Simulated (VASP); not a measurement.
# Al5As (Cmmm) in VASP: a series of runs, part 2 of 2

VASP 6.6.1. The steps go on from the part before.

**4. Relaxation of cell and atoms, PBE**

This run uses another cell than the first one, of 19.77 Å³/atom, 1.090 times its volume.

Input file INCAR:

```
  PREC = Accurate
  ENCUT = 600
  EDIFF = 1E-6
  ISMEAR = 0
  SIGMA = 0.1
  LREAL = F
  LASPH = T
  NELM = 60
  ALGO = Fast
  ISIF = 3
  LWAVE = F
  LCHARG = F
  GGA = PE
  IBRION = 2
  NSW = 90
  EDIFFG = -0.04
```

Input file KPOINTS:

```
Automatic mesh
0
Gamma
  4 4 4
```

Input file POSCAR:

```
Al5As
1.0
    3.3324504100     -3.3731463000      0.0000000000
    3.3324504100      3.3731463000      0.0000000000
    0.0000000000      0.0000000000      5.2774352400
Al As
5 1
Direct
    0.0000000000      0.0000000000      0.0000000000
    0.3233465300      0.6766534700      0.2384991700
    0.6766534700      0.3233465300      0.2384991700
    0.3233465300      0.6766534700      0.7615008300
    0.6766534700      0.3233465300      0.7615008300
    0.0000000000      0.0000000000      0.5000000000
```

Started as:

```
> cat potpaw_PBE.64/Al/POTCAR potpaw_PBE.64/As/POTCAR > POTCAR
> mpirun -np 1 vasp_std > vasp.out
```

It took 3.2 min on 1 thread of Intel Xeon 6975P-C (Granite Rapids), shared host; peak memory 0.28 GiB.

Results (log left out):

- Free energy: -22.1702 eV
- Relaxed volume: 18.16 Å³/atom
- Relaxed cell: a = 4.768 Å, b = 4.768 Å, c = 5.378 Å, α = 90.00°, β = 90.00°, γ = 116.92°
- Space group after relaxing (to 0.05 Å): Cmmm (No. 65)
- Energy gained by relaxing: 339.9 meV/atom
- Ionic steps: 16
- Pressure after relaxing: 0.0 GPa
- Largest force after relaxing: 0.028 eV/Å

Forces in eV/Å, atoms in the order of the input:
```
Al   0.000  0.000  0.000
Al   0.000 -0.001  0.028
Al   0.000  0.001  0.028
Al   0.000 -0.001 -0.028
Al   0.000  0.001 -0.028
As   0.000  0.000  0.000
```

Stress tensor (GPa, compression positive):
```
-0.28  0.00  0.00
 0.00  0.24  0.00
 0.00  0.00 -0.08
```

The path:
```tsv
step	energy change (eV)	largest force (eV/Å)	pressure (GPa)	volume (Å³)
1	0.0000	0.7304	8.05	118.65
2	-0.9955	0.1954	-5.34	135.64
3	-1.0239	0.2461	-3.75	132.58
4	-1.3161	0.1953	-2.88	125.30
5	-1.4668	0.1827	-1.63	119.57
6	-1.6527	0.3765	3.01	108.19
7	-1.8946	0.3945	1.95	107.28
8	-1.8404	0.5961	3.20	104.79
9	-1.9171	0.4637	2.46	105.78
10	-1.9503	0.4386	1.92	106.59
11	-1.9897	0.3184	0.25	109.06
12	-1.9982	0.2482	-0.87	110.95
13	-2.0145	0.2007	-0.62	110.35
14	-2.0344	0.1012	0.28	108.61
15	-2.0347	0.0907	0.17	108.80
16	-2.0391	0.0275	-0.04	108.99
```

Final structure:
```
Al As
1.0
     2.49381   -4.06339    0.00000
     2.49381    4.06339    0.00000
     0.00000    0.00000    5.37760
Al As
5 1
Cartesian
  2.4938 4.0634 0.0000
  2.4938 1.3745 1.3480
  2.4938 -1.3745 1.3480
  2.4938 1.3745 4.0296
  2.4938 -1.3745 4.0296
  2.4938 4.0634 2.6888
```

Levels at points of the mesh, in eV from the Fermi level:
```tsv
k point	band 8	band 9	band 10	band 11	band 12	band 13
(0.00, 0.00, 0.00)	-2.08	-2.01	0.06	0.87	1.09	1.39
(0.50, 0.00, 0.00)	-3.44	-0.30	-0.07	0.23	0.29	1.77
(0.50, 0.50, 0.00)	-3.31	-0.88	-0.40	-0.24	-0.03	2.07
(0.00, 0.00, 0.50)	-1.24	-1.16	-1.01	-0.91	-0.90	-0.81
(0.50, 0.00, 0.50)	-2.91	0.95	1.11	1.77	2.29	2.41
(0.50, 0.50, 0.50)	-3.23	1.00	1.25	2.00	2.52	2.61
```

Caveat: the bands computed are all filled at some k points, so no gap is given.

**5. Single point, PBE**

This run uses another cell than the first one, of 17.91 Å³/atom, 0.988 times its volume.

Input file INCAR:

```
ALGO     = Fast           # electronic algorithm
EDIFF    = 1E-6           # SCF threshold, eV
ENCUT    = 520            # plane-wave cutoff, eV
GGA      = PE             # functional
ISIF     = 2              # what is computed and relaxed
ISMEAR   = 0              # smearing method
LASPH    = T              # aspherical terms in the spheres
LCHARG   = F              # write CHGCAR
LREAL    = F              # projectors in reciprocal space
LWAVE    = F              # write WAVECAR
NBANDS   = 19             # bands
NELM     = 60             # most SCF steps
PREC     = Accurate       # precision mode
SIGMA    = 0.1            # smearing width, eV
```

Input file KPOINTS:

```
k-points
0
Gamma
  10 10 8
```

Input file POSCAR:

```
Al5As
1.0
    2.4127573161     -3.8874618512      0.0000000000
    2.4127573161      3.8874618512      0.0000000000
    0.0000000000      0.0000000000      5.7287472431
Al As
5 1
Direct
    0.0000000000      0.0000000000      0.0000000000
    0.3288496763      0.6711503237      0.2468380424
    0.6711503237      0.3288496763      0.2468380424
    0.3288496763      0.6711503237      0.7531619576
    0.6711503237      0.3288496763      0.7531619576
    0.0000000000      0.0000000000      0.5000000000
```

Started as:

```
> cat potpaw_PBE.64/Al/POTCAR potpaw_PBE.64/As/POTCAR > POTCAR
> mpirun -np 1 vasp_std > vasp.out
```

It took 93 s on 1 thread of Intel Xeon 6975P-C (Granite Rapids), shared host; peak memory 0.43 GiB.

Results (log left out):

| Item | Value |
| --- | --- |
| Free energy | -22.2187 eV |
| Pressure | 0.0 GPa |
| Band gap on the k mesh | zero (band 10 reaches 8.05 eV, above the bottom of band 11 at 6.16 eV) |

Levels at points of the mesh, in eV from the Fermi level:
```tsv
k point	band 7	band 8	band 9	band 10	band 11	band 12	band 13	band 14
(0.00, 0.00, 0.00)	-2.17	-1.59	-1.12	0.22	0.82	1.07	1.14	1.46
(0.50, 0.00, 0.00)	-4.14	-3.45	-0.37	-0.19	-0.05	0.08	2.54	3.47
(0.50, 0.50, 0.00)	-4.07	-3.93	-0.77	-0.74	-0.65	-0.64	3.10	3.92
(0.00, 0.00, 0.50)	-1.24	-1.20	-1.07	-0.96	-0.86	-0.83	-0.45	0.00
(0.50, 0.00, 0.50)	-2.87	-2.80	-0.04	0.17	0.82	1.29	2.40	3.68
(0.50, 0.50, 0.50)	-3.64	-3.32	0.10	0.34	0.90	1.38	2.81	3.46
```

**6. Relaxation of cell and atoms, PBE**

Input file INCAR:

```
PREC = Accurate
ENCUT = 600
EDIFF = 1E-6
ISMEAR = 0
SIGMA = 0.1
LREAL = F
LASPH = T
NELM = 100
ALGO = Fast
ISIF = 3
LWAVE = F
LCHARG = F
GGA = PE
IBRION = 2
NSW = 100
EDIFFG = -0.01
```

Input file KPOINTS:

```
regular mesh
0
Gamma
  10 10 8
```

Input file POSCAR:

```
Al5As
1.0
    2.4796198139     -4.0820923102      0.0000000000
    2.4796198139      4.0820923102      0.0000000000
    0.0000000000      0.0000000000      5.3756752800
Al As
5 1
Direct
    0.0000000000      0.0000000000      0.0000000000
    0.3313416740      0.6686583260      0.2509857543
    0.6686583260      0.3313416740      0.2509857543
    0.3313416740      0.6686583260      0.7490142457
    0.6686583260      0.3313416740      0.7490142457
    0.0000000000      0.0000000000      0.5000000000
```

Potentials or basis: VASP PAW PBE potentials, release 64 (Al, As).

Started as:

```
> cat potpaw_PBE.64/Al/POTCAR potpaw_PBE.64/As/POTCAR > POTCAR
> mpirun -np 1 vasp_std > vasp.out
```

Wall time 14 min (1 thread of Intel Xeon 6975P-C (Granite Rapids), shared host); peak memory 0.48 GiB.

It converged, with:

```
Free energy                            : -22.2189 eV
Relaxed volume                         : 17.92 Å³/atom
Relaxed cell                           : a = 4.576 Å, b = 4.576 Å, c = 5.729 Å, α = 90.00°, β = 90.00°, γ = 116.37°
Space group after relaxing (to 0.05 Å) : Cmmm (No. 65)
Energy gained by relaxing              : 16.5 meV/atom
Ionic steps                            : 16
Pressure after relaxing                : 0.0 GPa
Largest force after relaxing           : 0.006 eV/Å
```

Forces in eV/Å, atoms in the order of the input:
```
Al   0.000  0.000  0.000
Al   0.000 -0.004  0.005
Al   0.000  0.004  0.005
Al   0.000 -0.004 -0.005
Al   0.000  0.004 -0.005
As   0.000  0.000  0.000
```

The path:
```
step  energy change (eV)  largest force (eV/Å)  pressure (GPa)  volume (Å³)
   1              0.0000                0.1285           -0.23       108.83
   2             -0.0483                0.0769           -0.37       108.39
   3             -0.0761                0.0705           -0.27       107.76
   4             -0.0793                0.0757           -0.15       107.53
   5             -0.0850                0.0935            0.17       107.03
   6             -0.0680                0.1543            1.15       105.93
   7             -0.0853                0.0963            0.27       106.91
   8             -0.0923                0.0231           -0.08       107.56
   9             -0.0925                0.0458           -0.15       107.68
  10             -0.0946                0.0581            0.05       107.36
  11             -0.0959                0.0768            0.33       106.91
  12             -0.0972                0.0649            0.25       107.05
  13             -0.0987                0.0305            0.03       107.44
  14             -0.0987                0.0290            0.02       107.46
  15             -0.0989                0.0176            0.01       107.47
  16             -0.0990                0.0062           -0.01       107.50
```

Final structure:
```
Al As
1.0
     2.41264   -3.88874    0.00000
     2.41264    3.88874    0.00000
     0.00000    0.00000    5.72890
Al As
5 1
Direct
  0.00000 0.00000 0.00000
  0.32882 0.67118 0.24664
  0.67118 0.32882 0.24664
  0.32882 0.67118 0.75336
  0.67118 0.32882 0.75336
  0.00000 0.00000 0.50000
```

Levels at points of the mesh, in eV from the Fermi level:
```
           k point  band 6  band 7  band 8  band 9  band 10  band 11  band 12  band 13  band 14
(0.00, 0.00, 0.00)   -3.16   -2.17   -1.60   -1.12     0.22     0.82     1.07     1.14     1.45
(0.50, 0.00, 0.00)   -4.21   -4.14   -3.45   -0.38    -0.19    -0.06     0.07     2.54     3.47
(0.50, 0.50, 0.00)   -4.16   -4.07   -3.93   -0.77    -0.74    -0.65    -0.64     3.10     3.92
(0.00, 0.00, 0.50)   -2.43   -1.24   -1.21   -1.07    -0.96    -0.86    -0.83    -0.45     0.10
(0.50, 0.00, 0.50)   -3.80   -2.88   -2.80   -0.04     0.17     0.82     1.29     2.40     3.69
(0.50, 0.50, 0.50)   -4.32   -3.64   -3.33    0.10     0.35     0.91     1.38     2.81     3.46
```

Caveat: the bands computed are all filled at some k points, so no gap is given.

**7. The runs side by side**

```csv
task,cell,k mesh,cutoff (eV),gap on the mesh (eV),pressure (GPa),relaxed volume (Å³/atom),largest force (eV/Å)
single point,"a = 4.776, b = 4.776, c = 5.376 Å, angles 90.0, 90.0, 117.4°, 6 atoms",4 × 4 × 4,520,none,0.0,-,0.01
single point,"a = 4.742, b = 4.742, c = 5.277 Å, angles 90.0, 90.0, 90.7°, 6 atoms",4 × 4 × 4,520,none,8.0,-,0.73
relaxation of cell and atoms,"relaxed from a = 4.742, b = 4.742, c = 5.277 Å, angles 90.0, 90.0, 90.7°, 6 atoms",4 × 4 × 4,600,-,0.0,18.16,0.03
single point,"a = 4.575, b = 4.575, c = 5.729 Å, angles 90.0, 90.0, 116.3°, 6 atoms",10 × 10 × 8,520,none,0.0,-,-
relaxation of cell and atoms,"relaxed from a = 4.776, b = 4.776, c = 5.376 Å, angles 90.0, 90.0, 117.4°, 6 atoms",10 × 10 × 8,600,-,0.0,17.92,0.01
```

Alike in all rows: level PBE; potentials or basis VASP PAW PBE potentials, release 64 (Al, As); no spin polarisation; smearing gaussian 0.1 eV.

Caveats: some runs use coarse meshes; the bands computed are all filled at some k points, so no gap is given (some runs).

Absolute energies hang on the potentials; compare differences alone.

A closer look at the VASP input:

There is a warning in the output of one of the VASP runs behind these results (Al5As, PBE, 4×4×4 mesh):

```
Your highest band is occupied at some k-points! Unless you are
performing a calculation for an insulator or semiconductor, without
unoccupied bands, you have included TOO FEW BANDS!! Please increase
the parameter NBANDS in file INCAR to ensure that the highest band
is unoccupied at all k-points. It is always recommended to include
a few unoccupied bands to accelerate the convergence of
molecular-dynamics runs (even for insulators or semiconductors),
since the presence of unoccupied bands improves wavefunction
prediction and helps to suppress 'band-crossings'.
```

With 14 bands the highest one wasn't always empty. A run without an empty band can't tell whether further states should be occupied, and if they should, its results are off.

The run was repeated with this line in the INCAR, and nothing else changed:

```
NBANDS = 20
```

The warning no longer appears.

|  | first run | second run |
| --- | --- | --- |
| energy per atom, σ → 0 (eV) | -3.6940 | -3.6940 |
| relaxed volume per atom (Å³) | 18.16 | 18.16 |
| relaxed length of the first cell vector (Å) | 4.768 | 4.768 |
| relaxed length of the third cell vector (Å) | 5.378 | 5.376 |

Here the values hardly move, which could only be known by checking.

Both runs used VASP 6.6.1, the later one in a build with local bug fixes. The second took 291 s on one core of an Intel Xeon 6975P-C, on a shared host.
